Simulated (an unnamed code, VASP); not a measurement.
# Hf2CF2 in two plane-wave programs, part 2 of 3

Aim: how closely do two programs agree when they are given the same cell, functional and k mesh? The cell is taken from a series of runs on this material, whose earlier steps may have relaxed, scaled, displaced or heated it; both programs get it as it stands.

VASP 6.6.1 and the unnamed code.

So far: Set-up; VASP: zone-centre phonons, PBEsol.

## 2. VASP: zone-centre phonons, PBEsol (continued)

Level of this step: PBEsol; plane waves and PAW (C, Hf_pv, F) (VASP).

Parts of OUTCAR (step 2):

```text
ion  position               nearest neighbor table
   1  0.000  0.000  0.301-   2 2.22   3 2.22   3 2.22   2 2.22   3 2.22   2 2.22
   2  0.333  0.667  0.337-   1 2.22   1 2.22   1 2.22   4 2.29   4 2.29   4 2.29   3 3.04   3 3.04
                             3 3.04
   3  0.667  0.333  0.265-   1 2.22   1 2.22   1 2.22   5 2.29   5 2.29   5 2.29   2 3.04   2 3.04
                             2 3.04
   4  0.667  0.333  0.377-   2 2.29   2 2.29   2 2.29
   5  0.333  0.667  0.225-   3 2.29   3 2.29   3 2.29

  LATTYP: Found a hexagonal cell.
 ALAT       =     3.2346358140
 C/A-ratio  =    10.2639066371

 Subroutine GETGRP returns: Found 12 space group operations
 (whereof  6 operations were pure point group operations)

The static configuration has the point symmetry C_3v.
 The point group associated with its full space group is D_3d.

 Found     19 irreducible k-points:

   k-points           NKPTS =     19   k-points in BZ     NKDIM =     19   number of bands    NBANDS=     25

   dimension x,y,z NGX =    28 NGY =   28 NGZ =  270
   dimension x,y,z NGXF=    56 NGYF=   56 NGZF=  540

   ENCUT  =  600.0 eV  44.10 Ry    6.64 a.u.   6.46  6.46 66.31*2*pi/ulx,y,z

   NELECT =      38.0000    total number of electrons

 k-points in reciprocal lattice and weights: Automatic mesh
   0.00000000  0.00000000  0.00000000       0.007
   0.08333333  0.00000000  0.00000000       0.042
   0.16666667 -0.00000000  0.00000000       0.042
   0.25000000  0.00000000  0.00000000       0.042
   0.33333333  0.00000000  0.00000000       0.042
   0.41666667  0.00000000  0.00000000       0.042
   0.50000000  0.00000000  0.00000000       0.021
   0.08333333  0.08333333  0.00000000       0.042
   0.16666667  0.08333333  0.00000000       0.083
[...]
0.33333333  0.25000000  0.00000000       0.083
   0.33333333  0.33333333  0.00000000       0.014

 dipolmoment           0.000000      0.000000     -0.000001 electrons x Angstroem

 average (electrostatic) potential at core
       1 -56.3223       2 -44.2193       3 -44.2193       4 -83.7305       5 -83.7304

  Total       -0.6673319     -0.6673319     -0.7558135      0.0000000     -0.0000000      0.0000000
  in kB       -3.5541272     -3.5541272     -4.0253691      0.0000000     -0.0000000      0.0000000
  external PRESSURE =      -3.7112079 kB  Pullay stress =       0.0000000 kB

  energy-cutoff  :      600.00
  volume of cell :      300.83
      direct lattice vectors                 reciprocal lattice vectors
     3.234635814  0.000000000  0.000000000     0.309153814  0.178490038  0.000000000
    -1.617317907  2.801276787  0.000000000     0.000000000  0.356980076  0.000000000
     0.000000000  0.000000000 33.200000000     0.000000000  0.000000000  0.030120482

 POSITION                                       TOTAL-FORCE (eV/Angst)
 -----------------------------------------------------------------------------------
      0.00000      0.00000     10.00000         0.000000      0.000000     -0.000000
     -0.00000      1.86752     11.19666         0.000000      0.000000      0.027399
      1.61732      0.93376      8.80334         0.000000     -0.000000     -0.027399
      1.61732      0.93376     12.52893         0.000000     -0.000000     -0.138170
     -0.00000      1.86752      7.47107        -0.000000      0.000000      0.138170
 -----------------------------------------------------------------------------------
    total drift:                                0.000000      0.000000     -0.000026

 Eigenvectors and eigenvalues of the dynamical matrix
 ----------------------------------------------------

   1 f  =   20.742661 THz   130.329980 2PiTHz  691.900679 cm-1    85.784712 meV
             X         Y         Z           dx          dy          dz
      0.000000  0.000000 10.000000    -0.000000    0.984950    0.000000
     -0.000000  1.867518 11.196661     0.000000   -0.119757    0.000000
      1.617318  0.933759  8.803339     0.000000   -0.119757   -0.000000
      1.617318  0.933759 12.528930     0.000000   -0.024390   -0.000000
     -0.000000  1.867518  7.471070     0.000000   -0.024390    0.000000

   2 f  =   20.742661 THz   130.329980 2PiTHz  691.900679 cm-1    85.784712 meV
             X         Y         Z           dx          dy          dz
      0.000000  0.000000 10.000000     0.984950    0.000000   -0.000000
     -0.000000  1.867518 11.196661    -0.119757   -0.000000   -0.000000
      1.617318  0.933759  8.803339    -0.119757   -0.000000    0.000000
      1.617318  0.933759 12.528930    -0.024390   -0.000000    0.000000
     -0.000000  1.867518  7.471070    -0.024390   -0.000000   -0.000000

   3 f  =   18.186953 THz   114.271995 2PiTHz  606.651446 cm-1    75.215159 meV
             X         Y         Z           dx          dy          dz
      0.000000  0.000000 10.000000     0.000000   -0.000000   -0.781013
     -0.000000  1.867518 11.196661    -0.000000    0.000000    0.194794
      1.617318  0.933759  8.803339    -0.000000    0.000000    0.194794
      1.617318  0.933759 12.528930    -0.000000    0.000000    0.396313
     -0.000000  1.867518  7.471070     0.000000   -0.000000    0.396313

   4 f  =   11.761169 THz    73.897607 2PiTHz  392.310383 cm-1    48.640266 meV
             X         Y         Z           dx          dy          dz
      0.000000  0.000000 10.000000     0.000000   -0.000000   -0.000000
     -0.000000  1.867518 11.196661    -0.000000    0.000000   -0.254718
      1.617318  0.933759  8.803339    -0.000000    0.000000    0.254718
      1.617318  0.933759 12.528930     0.000000    0.000000    0.659635
     -0.000000  1.867518  7.471070     0.000000   -0.000000   -0.659635

   5 f  =   11.381407 THz    71.511487 2PiTHz  379.642861 cm-1    47.069695 meV
             X         Y         Z           dx          dy          dz
      0.000000  0.000000 10.000000     0.000000    0.000000    0.339941
     -0.000000  1.867518 11.196661    -0.000000   -0.000000   -0.399740
      1.617318  0.933759  8.803339    -0.000000   -0.000000   -0.399740
      1.617318  0.933759 12.528930     0.000000    0.000000    0.531439
     -0.000000  1.867518  7.471070     0.000000    0.000000    0.531439

   6 f  =    6.527140 THz    41.011232 2PiTHz  217.721963 cm-1    26.994071 meV
             X         Y         Z           dx          dy          dz
      0.000000  0.000000 10.000000     0.000000    0.019667    0.000000
     -0.000000  1.867518 11.196661     0.000001    0.217855   -0.000000
      1.617318  0.933759  8.803339     0.000001    0.217855    0.000000
      1.617318  0.933759 12.528930    -0.000004   -0.672566   -0.000000
     -0.000000  1.867518  7.471070    -0.000004   -0.672566    0.000000

   7 f  =    6.527140 THz    41.011232 2PiTHz  217.721963 cm-1    26.994071 meV
             X         Y         Z           dx          dy          dz
      0.000000  0.000000 10.000000     0.019667   -0.000000   -0.000000
     -0.000000  1.867518 11.196661     0.217855   -0.000001   -0.000000
      1.617318  0.933759  8.803339     0.217855   -0.000001    0.000000
      1.617318  0.933759 12.528930    -0.672566    0.000004   -0.000000
     -0.000000  1.867518  7.471070    -0.672566    0.000004    0.000000

   8 f  =    6.319069 THz    39.703883 2PiTHz  210.781460 cm-1    26.133559 meV
             X         Y         Z           dx          dy          dz
      0.000000  0.000000 10.000000     0.000000    0.000000    0.000000
     -0.000000  1.867518 11.196661     0.000001   -0.158486   -0.000000
      1.617318  0.933759  8.803339    -0.000001    0.158486    0.000000
      1.617318  0.933759 12.528930    -0.000003    0.689117   -0.000000
     -0.000000  1.867518  7.471070     0.000003   -0.689117    0.000000

   9 f  =    6.319069 THz    39.703883 2PiTHz  210.781460 cm-1    26.133559 meV
             X         Y         Z           dx          dy          dz
      0.000000  0.000000 10.000000    -0.000000   -0.000000    0.000000
     -0.000000  1.867518 11.196661     0.158486    0.000001    0.000000
      1.617318  0.933759  8.803339    -0.158486   -0.000001   -0.000000
      1.617318  0.933759 12.528930    -0.689117   -0.000003    0.000000
     -0.000000  1.867518  7.471070     0.689117    0.000003   -0.000000

  10 f  =    5.676518 THz    35.666617 2PiTHz  189.348272 cm-1    23.476183 meV
             X         Y         Z           dx          dy          dz
      0.000000  0.000000 10.000000    -0.000000    0.000000   -0.000000
     -0.000000  1.867518 11.196661     0.000000   -0.000000   -0.659635
      1.617318  0.933759  8.803339    -0.000000   -0.000000    0.659635
      1.617318  0.933759 12.528930    -0.000000    0.000000   -0.254718
     -0.000000  1.867518  7.471070     0.000000    0.000000    0.254718

  11 f  =    4.004677 THz    25.162128 2PiTHz  133.581646 cm-1    16.562006 meV
             X         Y         Z           dx          dy          dz
      0.000000  0.000000 10.000000    -0.000000    0.000000    0.000000
     -0.000000  1.867518 11.196661     0.000008    0.689117    0.000000
      1.617318  0.933759  8.803339    -0.000008   -0.689117   -0.000000
      1.617318  0.933759 12.528930     0.000002    0.158486    0.000000
     -0.000000  1.867518  7.471070    -0.000002   -0.158486    0.000000

  12 f  =    4.004677 THz    25.162128 2PiTHz  133.581646 cm-1    16.562006 meV
             X         Y         Z           dx          dy          dz
      0.000000  0.000000 10.000000    -0.000000   -0.000000   -0.000000
     -0.000000  1.867518 11.196661     0.689117   -0.000008    0.000000
      1.617318  0.933759  8.803339    -0.689117    0.000008   -0.000000
      1.617318  0.933759 12.528930     0.158486   -0.000002   -0.000000
     -0.000000  1.867518  7.471070    -0.158486    0.000002   -0.000000

  13 f/i=    0.008564 THz     0.053810 2PiTHz    0.285667 cm-1     0.035418 meV
             X         Y         Z           dx          dy          dz
      0.000000  0.000000 10.000000     0.113697   -0.128683    0.000000
     -0.000000  1.867518 11.196661     0.438302   -0.496073    0.000000
      1.617318  0.933759  8.803339     0.438302   -0.496073    0.000000
      1.617318  0.933759 12.528930     0.143636   -0.162568    0.000000
     -0.000000  1.867518  7.471070     0.143636   -0.162568    0.000000

  14 f/i=    0.008564 THz     0.053810 2PiTHz    0.285667 cm-1     0.035418 meV
             X         Y         Z           dx          dy          dz
      0.000000  0.000000 10.000000    -0.128683   -0.113697    0.000000
     -0.000000  1.867518 11.196661    -0.496073   -0.438302    0.000000
      1.617318  0.933759  8.803339    -0.496073   -0.438302   -0.000000
      1.617318  0.933759 12.528930    -0.162568   -0.143636    0.000000
     -0.000000  1.867518  7.471070    -0.162568   -0.143636    0.000000

  15 f/i=    6.521679 THz    40.976917 2PiTHz  217.539790 cm-1    26.971484 meV
             X         Y         Z           dx          dy          dz
      0.000000  0.000000 10.000000    -0.000000    0.000000    0.523887
     -0.000000  1.867518 11.196661    -0.000000    0.000000    0.549785
      1.617318  0.933759  8.803339    -0.000000    0.000000    0.549785
      1.617318  0.933759 12.528930    -0.000000   -0.000000    0.245984
     -0.000000  1.867518  7.471070    -0.000000    0.000000    0.245984

 ELASTIC MODULI CONTR FROM IONIC RELAXATION (kBar)
 Direction    XX          YY          ZZ          XY          YZ          ZX
 --------------------------------------------------------------------------------
 XX        -161.5875    -95.5752   -296.0792     -0.0000    104.4054      0.0000
 YY         -95.5752   -161.5875   -296.0792     -0.0000   -104.4054      0.0000
 ZZ        -296.0792   -296.0792   -682.2090     -0.0000      0.0000      0.0000
 XY          -0.0000     -0.0000     -0.0000    -33.0062      0.0000    101.8923
 YZ         104.4054   -104.4054      0.0000      0.0000   -330.4055     -0.0000
 ZX           0.0000      0.0000      0.0000    101.8923     -0.0000   -317.8045
 --------------------------------------------------------------------------------

 vacuum level on the upper side and lower side of the slab         2.025         2.025
```

Energies printed during the response cycles are not total energies of the cell. Harder data sets than Hf_pv exist (the GW ones), and pressures, volumes and forces can shift noticeably with them. The PAW data sets were made with PBE, which is usual practice but a small mismatch for other functionals.

## Rerun: the dipole correction in a response run

The input of VASP's phonon run of Hf2CF2 at PBEsol combines linear response (IBRION = 8) with the dipole correction (LDIPOL). VASP doesn't warn of that, but in this version the combination can spoil the modes that move atoms along the normal. The modes show it: a free slab can be moved in any direction at no cost, so three of them must be zero, yet only two lie within 10 cm⁻¹ of zero.

The rerun leaves the dipole correction out. Changes to INCAR:

```diff
-LDIPOL = .TRUE.
-IDIPOL = 3
-DIPOL = 0.5 0.5 0.301
-LVHAR = .TRUE.
```

VASP rounds the bands to 32 for these ranks. Before and after:

| run | LDIPOL |
| --- | --- |
| first run | on |
| rerun | off |
| finite displacements | on |

The modes in cm⁻¹, with imaginary ones negative and each column sorted, so that a row need not be the same vibration throughout:

| no. | first run | rerun | finite displacements |
| --- | --- | --- | --- |
| 1 | -217.5 | -0.3 | -0.1 |
| 2 | -0.3 | -0.3 | -0.1 |
| 3 | -0.3 | 0.0 | 0.0 |
| 4 | 133.6 | 133.6 | 133.6 |
| 5 | 133.6 | 133.6 | 133.6 |
| 6 | 189.3 | 188.2 | 188.3 |
| 7 | 210.8 | 210.8 | 204.7 |
| 8 | 210.8 | 210.8 | 204.7 |
| 9 | 217.7 | 217.7 | 218.1 |
| 10 | 217.7 | 217.7 | 218.1 |
| 11 | 379.6 | 391.1 | 391.7 |
| 12 | 392.3 | 394.3 | 391.9 |
| 13 | 606.7 | 622.7 | 619.3 |
| 14 | 691.9 | 691.9 | 687.4 |
| 15 | 691.9 | 691.9 | 687.4 |

Finite displacements (IBRION = 6) are an independent check, and do work with the dipole correction. Row by row, the rerun and that check differ most at no. 7 (210.8 against 204.7 cm⁻¹) and no. 8 (210.8 against 204.7 cm⁻¹). Where the two methods differ, the frequency stays in doubt. The first run was on 2 MPI ranks of Intel Xeon 6975P-C (Granite Rapids), shared host. The new runs used another build of VASP 6.6.1, on 16 MPI ranks of AMD EPYC (Zen 3) in a virtual machine, shared host.

Row by row, the first run and the rerun differ most at no. 1 (-217.5 against -0.3 cm⁻¹), no. 11 (379.6 against 391.1 cm⁻¹) and no. 13 (606.7 against 622.7 cm⁻¹). These values supersede the first ones. Other numbers and conclusions that rest on the first run may be off too.

[end of part 2 of 3]

[Lines on the potential files, build, host, timing and source positions are cut from VASP's logs without a mark.]

[Logs are printed without paths, hosts, clocks, repeated set-up lines and the standing remarks that a program may print on its own settings, such as how far it seeks lower states.]

[Hosts, paths, dates, database ids (printed as entryN), source tags and the programs' standing remarks are cut or masked in the printed files.]

[VASP runs that did not converge can be left out without a line of their own.]
